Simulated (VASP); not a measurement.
# GeSb2Te4 (P4/mmm) in VASP: a series of runs

One composition, GeSb2Te4, is run at these levels: PBE; tasks: relaxation of cell and atoms.

Everything below comes from runs of VASP 6.6.1. Logs are shortened: lines on timing, memory, paths and dates and some standing lists are left out, and cuts for length are marked.

### Step 1. The structure

The structure is tetragonal, space group P4/mmm (No. 123). Conventional cell: a = 8.402 Å, b = 8.402 Å, c = 3.122 Å, α = 90.00°, β = 90.00°, γ = 90.00°. Ge (site symmetry 4/mmm) is surrounded by 4 Te at 2.99 Å and 2 Ge at 3.12 Å. Sb (site symmetry mmm) is surrounded by 2 Sb at 3.12 Å and 8 Te at 3.36 Å. Te (site symmetry m2m) is surrounded by 1 Ge at 2.99 Å and 2 Te at 3.12 Å and 4 Sb at 3.36 Å.

The cell was built by a generator and needn't be a form met in nature.

### Step 2. Relaxation of cell and atoms, PBE

File INCAR:

```
PREC = Accurate
ENCUT = 520
EDIFF = 1E-6
ISMEAR = 0
SIGMA = 0.1
LREAL = False
LASPH = True
NELM = 120
ALGO = Normal
ISIF = 3
LWAVE = False
LCHARG = False
GGA = PE
IBRION = 2
NSW = 90
EDIFFG = -0.01
KPAR = 4
```

File KPOINTS:

```
Automatic mesh
0
Gamma
  4 4 10
```

File POSCAR:

```
GeSb2Te4
1.0
    8.4020000000      0.0000000000      0.0000000000
    0.0000000000      8.4020000000      0.0000000000
    0.0000000000      0.0000000000      3.1220000000
Ge Sb Te
1 2 4
Direct
    0.0000000000      0.0000000000      0.0000000000
    0.0000000000      0.5000000000      0.5000000000
    0.5000000000      0.0000000000      0.5000000000
    0.7481552000      0.7481552000      0.0000000000
    0.2518448000      0.2518448000      0.0000000000
    0.7481552000      0.2518448000      0.0000000000
    0.2518448000      0.7481552000      0.0000000000
```

Potentials or basis: VASP PAW PBE potentials, release 64 (Ge_d, Sb, Te).

On the command line:

```bash
cat potpaw_PBE.64/Ge_d/POTCAR potpaw_PBE.64/Sb/POTCAR potpaw_PBE.64/Te/POTCAR > POTCAR
mpirun -np 4 vasp_std > vasp.out
```

OUTCAR:

```text
PREC = Accurate
   ENCUT = 520
   EDIFF = 1E-6
   ISMEAR = 0
   LREAL = False
   LASPH = True
   NELM = 120
   ISIF = 3
   GGA = PE
   IBRION = 2
   NSW = 90
   EDIFFG = -0.01

 ion  position               nearest neighbor table
   1  0.000  0.000  0.000-   4 2.99   5 2.99   6 2.99   7 2.99
   2  0.000  0.500  0.500-   4 3.36   5 3.36   6 3.36   7 3.36   4 3.36   5 3.36   6 3.36   7 3.36

   3  0.500  0.000  0.500-   4 3.36   5 3.36   6 3.36   7 3.36   4 3.36   5 3.36   6 3.36   7 3.36

   4  0.748  0.748  0.000-   1 2.99   2 3.36   3 3.36   2 3.36   3 3.36
   5  0.252  0.252  0.000-   1 2.99   2 3.36   3 3.36   2 3.36   3 3.36
   6  0.748  0.252  0.000-   1 2.99   2 3.36   3 3.36   2 3.36   3 3.36
   7  0.252  0.748  0.000-   1 2.99   2 3.36   3 3.36   2 3.36   3 3.36

  LATTYP: Found a simple tetragonal cell.
 ALAT       =     8.4020000000
 C/A-ratio  =     0.3715781957

  Lattice vectors:

 A1 = (   8.4020000000,   0.0000000000,   0.0000000000)
 A2 = (   0.0000000000,   8.4020000000,   0.0000000000)
 A3 = (   0.0000000000,   0.0000000000,   3.1220000000)

Analysis of symmetry for initial positions (statically):
=====================================================================
 Subroutine PRICEL returns:
 Original cell was already a primitive cell.

 Routine SETGRP: Setting up the symmetry group for a
 simple tetragonal supercell.

 Subroutine GETGRP returns: Found 16 space group operations
 (whereof 16 operations were pure point group operations)
 out of a pool of 16 trial point group operations.

The static configuration has the point symmetry D_4h.

Analysis of symmetry for dynamics (positions and initial velocities):
=====================================================================
 Subroutine PRICEL returns:
 Original cell was already a primitive cell.

 Routine SETGRP: Setting up the symmetry group for a
 simple tetragonal supercell.

 Subroutine GETGRP returns: Found 16 space group operations
 (whereof 16 operations were pure point group operations)
 out of a pool of 16 trial point group operations.

The dynamic configuration has the point symmetry D_4h.

 Subroutine INISYM returns: Found 16 space group operations
 (whereof 16 operations are pure point group operations),
 and found     1 'primitive' translations

[... 125 lines left out ...]
  volume/ion in A,a.u.               =      31.48       212.47
  Fermi-wavevector in a.u.,A,eV,Ry     =   0.984969  1.861321 13.199877  0.970164
  Thomas-Fermi vector in A             =   2.116241
   LORBIT       =      0    0 simple, 1 ext, 2 COOP (PROOUT), +10 PAW based schemes
   GGA     = PE    functional components
   LHFCALC =     F    Hartree Fock is set to
   AEXX    =    0.0000 exact exchange contribution
   IVDW    =     0    specifies the selected vdW correction
   LEPSILON=     F    determine dielectric tensor
   LRPA    =     F    only Hartree local field effects (RPA)
 conjugate gradient relaxation of ions
 non-spin polarized calculation
 Gauss-broadening in eV      SIGMA  =   0.10
  energy-cutoff  :      520.00
  volume of cell :      220.39
 maximum number of plane-waves:      5964
 NGX is ok and might be reduce to    64
   NGX = 31   NGY = 31   NGZ = 11

--------------------------------------- Ionic step        1  -------------------------------------------

 number of electron      48.0000023 magnetization

 Free energy of the ion-electron system (eV)
  ---------------------------------------------------
  entropy T*S    EENTRO =        -0.01921759
  ext. energy  EPLUGINS =         0.00000000
  ---------------------------------------------------
  free energy    TOTEN  =       -23.98693271 eV

  energy without entropy =      -23.96771512  energy(sigma->0) =      -23.97732391

------------------------ aborting loop because EDIFF is reached ----------------------------------------

  FORCE on cell =-STRESS in cart. coord.  units (eV):
  Direction    XX          YY          ZZ          XY          YZ          ZX
  --------------------------------------------------------------------------------------
  -------------------------------------------------------------------------------------
  Total       -1.0804576     -1.0804576      1.8740486      0.0000000      0.0000000      0.0000000
  in kB       -7.8545275     -7.8545275     13.6236407      0.0000000      0.0000000      0.0000000
  external PRESSURE =      -0.6951381 kB  Pullay stress =       0.0000000 kB
[... 104 lines left out ...]
  FREE ENERGIE OF THE ION-ELECTRON SYSTEM (eV)
  ---------------------------------------------------
  free  energy   TOTEN  =       -24.0053686652 eV

  energy  without entropy=      -23.9826037808  energy(sigma->0) =      -23.99398622

[... ionic steps 4 to 8 ...]

--------------------------------------- Ionic step        9  -------------------------------------------

 number of electron      48.0000014 magnetization

------------------------ aborting loop because EDIFF is reached ----------------------------------------
[... 77 lines left out ...]
--------------------------------------- Ionic step       11  -------------------------------------------

 number of electron      48.0000016 magnetization

 Free energy of the ion-electron system (eV)
  ---------------------------------------------------
  entropy T*S    EENTRO =        -0.02317713
  ext. energy  EPLUGINS =         0.00000000
  ---------------------------------------------------
  free energy    TOTEN  =       -24.01234304 eV

  energy without entropy =      -23.98916591  energy(sigma->0) =      -24.00075448

 E-fermi :   6.2863     XC(G=0):  -9.3436

 val. band max:        6.2821652240   @ k =   0.2500   0.0000   0.1000
 cond. band min:       6.2875309601   @ k =   0.5000   0.0000   0.5000
 fundamental gap:      0.0053657361
 Fermi energy:         6.2863350519

 k-point     1 :       0.0000    0.0000    0.0000
  band No.  band energies     occupation
      1     -18.5388      2.00000
      2     -18.5332      2.00000
      3     -18.5205      2.00000
      4     -18.4943      2.00000
      5     -18.4943      2.00000
      6      -7.0486      2.00000
[... 733 lines left out ...]
     27       6.6309      0.00000
     28       7.0515      0.00000

 [... further k-points ...]

------------------------ aborting loop because EDIFF is reached ----------------------------------------

  FORCE on cell =-STRESS in cart. coord.  units (eV):
  Direction    XX          YY          ZZ          XY          YZ          ZX
  --------------------------------------------------------------------------------------
  -------------------------------------------------------------------------------------
  Total        0.0215543      0.0215543     -0.0479711      0.0000000      0.0000000     -0.0000000
  in kB        0.1592116      0.1592116     -0.3543399      0.0000000      0.0000000     -0.0000000
  external PRESSURE =      -0.0119722 kB  Pullay stress =       0.0000000 kB
[... 22 lines left out ...]
  FREE ENERGIE OF THE ION-ELECTRON SYSTEM (eV)
  ---------------------------------------------------
  free  energy   TOTEN  =       -24.0123430433 eV

  energy  without entropy=      -23.9891659118  energy(sigma->0) =      -24.00075448

 reached required accuracy - stopping structural energy minimisation
```

Run time: 4.2 min. Hardware: 4 MPI ranks of Intel Xeon 6975P-C (Granite Rapids), shared host; peak memory 0.48 GiB.

Results:

| Quantity | Value |
| --- | --- |
| Free energy | -24.0123 eV |
| Relaxed volume | 30.99 Å³/atom |
| Relaxed cell | a = 8.277 Å, b = 8.277 Å, c = 3.166 Å, α = 90.00°, β = 90.00°, γ = 90.00° |
| Space group after relaxing (to 0.05 Å) | P4/mmm (No. 123) |
| Energy gained by relaxing | 3.6 meV/atom |
| Ionic steps | 11 |
| Pressure after relaxing | 0.0 GPa |
| Band gap on the k mesh | none (metal or under the smearing width) |

Forces in eV/Å, atoms in the order of the input:
```
Ge   0.000  0.000  0.000
Sb   0.000  0.000  0.000
Sb   0.000  0.000  0.000
Te  -0.001 -0.001  0.000
Te   0.001  0.001  0.000
Te  -0.001  0.001  0.000
Te   0.001 -0.001  0.000
```

Step by step:
| step | energy change (eV) | largest force (eV/Å) | pressure (GPa) | volume (Å³) |
| --- | --- | --- | --- | --- |
| 1 | 0.0000 | 0.0131 | -0.07 | 220.39 |
| 2 | -0.0184 | 0.0648 | -0.27 | 219.93 |
| 3 | -0.0184 | 0.0628 | -0.26 | 219.94 |
| 4 | -0.0204 | 0.0768 | 0.03 | 218.29 |
| 5 | -0.0205 | 0.0804 | 0.12 | 217.89 |
| 6 | -0.0221 | 0.0675 | 0.10 | 217.62 |
| 7 | -0.0249 | 0.0284 | 0.09 | 216.79 |
| 8 | -0.0218 | 0.0514 | 0.07 | 215.15 |
| 9 | -0.0253 | 0.0093 | 0.09 | 216.38 |
| 10 | -0.0252 | 0.0059 | -0.15 | 217.51 |
| 11 | -0.0254 | 0.0020 | 0.00 | 216.91 |

Final structure:
```cif
data_structure
_symmetry_space_group_name_H-M 'P 1'
_symmetry_Int_Tables_number 1
_cell_length_a 8.2774
_cell_length_b 8.2774
_cell_length_c 3.1658
_cell_angle_alpha 90.000
_cell_angle_beta 90.000
_cell_angle_gamma 90.000
_cell_volume 216.91
loop_
_atom_site_label
_atom_site_type_symbol
_atom_site_fract_x
_atom_site_fract_y
_atom_site_fract_z
_atom_site_occupancy
Ge1 Ge 0.00000 0.00000 0.00000 1
Sb1 Sb 0.00000 0.50000 0.50000 1
Sb2 Sb 0.50000 0.00000 0.50000 1
Te1 Te 0.74515 0.74515 0.00000 1
Te2 Te 0.25485 0.25485 0.00000 1
Te3 Te 0.74515 0.25485 0.00000 1
Te4 Te 0.25485 0.74515 0.00000 1
```

### Step 3. Relaxation of cell and atoms, PBE

This run uses another cell than the first one, of 30.99 Å³/atom, 0.984 times its volume.

INCAR: that of step 2 with these lines changed.

```diff
@@ -2,3 +2,3 @@
 ENCUT = 520
-EDIFF = 1E-6
+EDIFF = 1E-7
 ISMEAR = 0
@@ -14,4 +14,5 @@
 IBRION = 2
-NSW = 90
-EDIFFG = -0.01
+NSW = 60
+EDIFFG = -0.005
+POTIM = 0.3
 KPAR = 4
```

KPOINTS is that of step 2.

File POSCAR:

```
GeSb2Te4                                
1.0
    8.2773589021      0.0000000000      0.0000000000
   -0.0000000000      8.2773589021     -0.0000000000
    0.0000000000      0.0000000000      3.1658224696
  Ge              Sb              Te            
     1     2     4
Direct
     0.0000000000000000    0.0000000000000000    0.0000000000000000
     0.0000000000000000    0.5000000000000000    0.5000000000000000
     0.5000000000000000    0.0000000000000000    0.5000000000000000
     0.7451471800561360    0.7451471800561360    0.0000000000000000
     0.2548528199438639    0.2548528199438639    0.0000000000000000
     0.7451471800561360    0.2548528199438639    0.0000000000000000
     0.2548528199438639    0.7451471800561360    0.0000000000000000
```

Potentials or basis: VASP PAW PBE potentials, release 64 (Ge_d, Sb, Te).

On the command line:

```bash
cat potpaw_PBE.64/Ge_d/POTCAR potpaw_PBE.64/Sb/POTCAR potpaw_PBE.64/Te/POTCAR > POTCAR
mpirun -np 4 vasp_std > vasp.out
```

OUTCAR:

```text
PREC = Accurate
   ENCUT = 520
   EDIFF = 1E-7
   ISMEAR = 0
   LREAL = False
   LASPH = True
   NELM = 120
   ISIF = 3
   GGA = PE
   IBRION = 2
   NSW = 60
   EDIFFG = -0.005
   POTIM = 0.3

 ion  position               nearest neighbor table
   1  0.000  0.000  0.000-   4 2.98   5 2.98   6 2.98   7 2.98
   2  0.000  0.500  0.500-   4 3.33   5 3.33   6 3.33   7 3.33   4 3.33   5 3.33   6 3.33   7 3.33

   3  0.500  0.000  0.500-   4 3.33   5 3.33   6 3.33   7 3.33   4 3.33   5 3.33   6 3.33   7 3.33

   4  0.745  0.745  0.000-   1 2.98   2 3.33   3 3.33   2 3.33   3 3.33
   5  0.255  0.255  0.000-   1 2.98   2 3.33   3 3.33   2 3.33   3 3.33
   6  0.745  0.255  0.000-   1 2.98   2 3.33   3 3.33   2 3.33   3 3.33
   7  0.255  0.745  0.000-   1 2.98   2 3.33   3 3.33   2 3.33   3 3.33

  LATTYP: Found a simple tetragonal cell.
 ALAT       =     8.2773589021
 C/A-ratio  =     0.3824677058

  Lattice vectors:

 A1 = (   8.2773589021,   0.0000000000,   0.0000000000)
 A2 = (   0.0000000000,   8.2773589021,   0.0000000000)
 A3 = (   0.0000000000,   0.0000000000,   3.1658224696)

Analysis of symmetry for initial positions (statically):
=====================================================================
 Subroutine PRICEL returns:
 Original cell was already a primitive cell.

 Routine SETGRP: Setting up the symmetry group for a
 simple tetragonal supercell.

 Subroutine GETGRP returns: Found 16 space group operations
 (whereof 16 operations were pure point group operations)
 out of a pool of 16 trial point group operations.

The static configuration has the point symmetry D_4h.

Analysis of symmetry for dynamics (positions and initial velocities):
=====================================================================
 Subroutine PRICEL returns:
 Original cell was already a primitive cell.

[... 199 lines left out ...]
    total drift:                                0.000000      0.000000     -0.000000

  FREE ENERGIE OF THE ION-ELECTRON SYSTEM (eV)
  ---------------------------------------------------
  free  energy   TOTEN  =       -24.0122072796 eV

  energy  without entropy=      -23.9890308797  energy(sigma->0) =      -24.00061908

--------------------------------------- Ionic step        2  -------------------------------------------

 number of electron      48.0000016 magnetization

 Free energy of the ion-electron system (eV)
  ---------------------------------------------------
  entropy T*S    EENTRO =        -0.02318716
  ext. energy  EPLUGINS =         0.00000000
  ---------------------------------------------------
  free energy    TOTEN  =       -24.01221825 eV

  energy without entropy =      -23.98903109  energy(sigma->0) =      -24.00062467

 E-fermi :   6.2882     XC(G=0):  -9.3444

 val. band max:        6.2836045010   @ k =   0.2500   0.0000   0.1000
 cond. band min:       6.2893869757   @ k =   0.5000   0.0000   0.5000
 fundamental gap:      0.0057824747
 Fermi energy:         6.2882106193

 k-point     1 :       0.0000    0.0000    0.0000
  band No.  band energies     occupation
      1     -18.5369      2.00000
      2     -18.5313      2.00000
      3     -18.5185      2.00000
      4     -18.4923      2.00000
      5     -18.4923      2.00000
      6      -7.0480      2.00000
[... 733 lines left out ...]
     27       6.6331      0.00000
     28       7.0524      0.00000

 [... further k-points ...]

------------------------ aborting loop because EDIFF is reached ----------------------------------------

  FORCE on cell =-STRESS in cart. coord.  units (eV):
  Direction    XX          YY          ZZ          XY          YZ          ZX
  --------------------------------------------------------------------------------------
  -------------------------------------------------------------------------------------
  Total        0.0140034      0.0140034     -0.0133108      0.0000000      0.0000000     -0.0000000
  in kB        0.1034552      0.1034552     -0.0983383      0.0000000      0.0000000     -0.0000000
  external PRESSURE =       0.0361907 kB  Pullay stress =       0.0000000 kB

 VOLUME and BASIS-vectors are now :
 -----------------------------------------------------------------------------
  energy-cutoff  :      520.00
  volume of cell :      216.87
      direct lattice vectors                 reciprocal lattice vectors
     8.277602469  0.000000000  0.000000000     0.120807928  0.000000000  0.000000000
     0.000000000  8.277602469  0.000000000     0.000000000  0.120807928  0.000000000
    -0.000000000  0.000000000  3.165058159    -0.000000000  0.000000000  0.315949960

 POSITION                                       TOTAL-FORCE (eV/Angst)
 -----------------------------------------------------------------------------------
      0.00000      0.00000      0.00000        -0.000000      0.000000      0.000000
     -0.00000      4.13880      1.58253         0.000000      0.000000      0.000000
      4.13880      0.00000      1.58253         0.000000      0.000000      0.000000
      6.16799      6.16799      0.00000        -0.000999     -0.000999     -0.000000
      2.10961      2.10961      0.00000         0.000999      0.000999      0.000000
      6.16799      2.10961      3.16506        -0.000999      0.000999     -0.000000
      2.10961      6.16799      0.00000         0.000999     -0.000999      0.000000
 -----------------------------------------------------------------------------------
    total drift:                               -0.000000      0.000000     -0.000000

  FREE ENERGIE OF THE ION-ELECTRON SYSTEM (eV)
  ---------------------------------------------------
  free  energy   TOTEN  =       -24.0122182516 eV

  energy  without entropy=      -23.9890310919  energy(sigma->0) =      -24.00062467

 reached required accuracy - stopping structural energy minimisation
```

It took 58 s on 4 MPI ranks of Intel Xeon 6975P-C (Granite Rapids), shared host; peak memory 0.47 GiB.

What came out:

| Quantity | Value |
| --- | --- |
| Free energy | -24.0122 eV |
| Relaxed volume | 30.98 Å³/atom |
| Relaxed cell | a = 8.278 Å, b = 8.278 Å, c = 3.165 Å, α = 90.00°, β = 90.00°, γ = 90.00° |
| Space group after relaxing (to 0.05 Å) | P4/mmm (No. 123) |
| Energy gained by relaxing | 0.0 meV/atom |
| Ionic steps | 2 |
| Pressure after relaxing | 0.0 GPa |
| Band gap on the k mesh | none (metal or under the smearing width) |

Final structure:
```yaml
crystal:
  lattice:
    - [8.27760, 0.00000, 0.00000]
    - [0.00000, 8.27760, 0.00000]
    - [0.00000, 0.00000, 3.16506]
  atoms:
    - { symbol: Ge, position: [0.00000, 0.00000, 0.00000] }
    - { symbol: Sb, position: [0.00000, 0.50000, 0.50000] }
    - { symbol: Sb, position: [0.50000, 0.00000, 0.50000] }
    - { symbol: Te, position: [0.74514, 0.74514, 0.00000] }
    - { symbol: Te, position: [0.25486, 0.25486, 0.00000] }
    - { symbol: Te, position: [0.74514, 0.25486, 0.00000] }
    - { symbol: Te, position: [0.25486, 0.74514, 0.00000] }
```

Spin-orbit coupling is left out, which matters for the levels of Sb, Te.

The «fundamental gap» in VASP's log is the distance between the sampled levels on either side of the Fermi energy, which even a metal has on a finite mesh.

Checking the settings:

There is a warning in the output of the VASP runs behind these results:

```
Your highest band is occupied at some k-points! Unless you are
performing a calculation for an insulator or semiconductor, without
unoccupied bands, you have included TOO FEW BANDS!! Please increase
the parameter NBANDS in file INCAR to ensure that the highest band
is unoccupied at all k-points. It is always recommended to include
a few unoccupied bands to accelerate the convergence of
molecular-dynamics runs (even for insulators or semiconductors),
since the presence of unoccupied bands improves wavefunction
prediction and helps to suppress 'band-crossings'.
```

With so few bands the highest one wasn't always empty. A run without an empty band can't tell whether further states should be occupied, and if they should, its results are off.

Each run in the table below was done again with the change shown and all else as before. The warning no longer appears.

| run | change | quantity | first run | second run |
| --- | --- | --- | --- | --- |
| GeSb2Te4, PBE, 4×4×10 mesh, input cell of 31.48 Å³ per atom | NBANDS default → 40 | relaxed volume per atom (Å³) | 30.99 | 30.98 |
| GeSb2Te4, PBE, 4×4×10 mesh, input cell of 30.99 Å³ per atom | NBANDS default → 40 | energy per atom, σ → 0 (eV) | -3.4287 | -3.4286 |

The values in the table hardly move, which could only be known by checking.

All runs used VASP 6.6.1, the later ones in a build with local bug fixes. The second runs took 6.3 min to 17 min each on one core of an Intel Xeon, on a shared host.
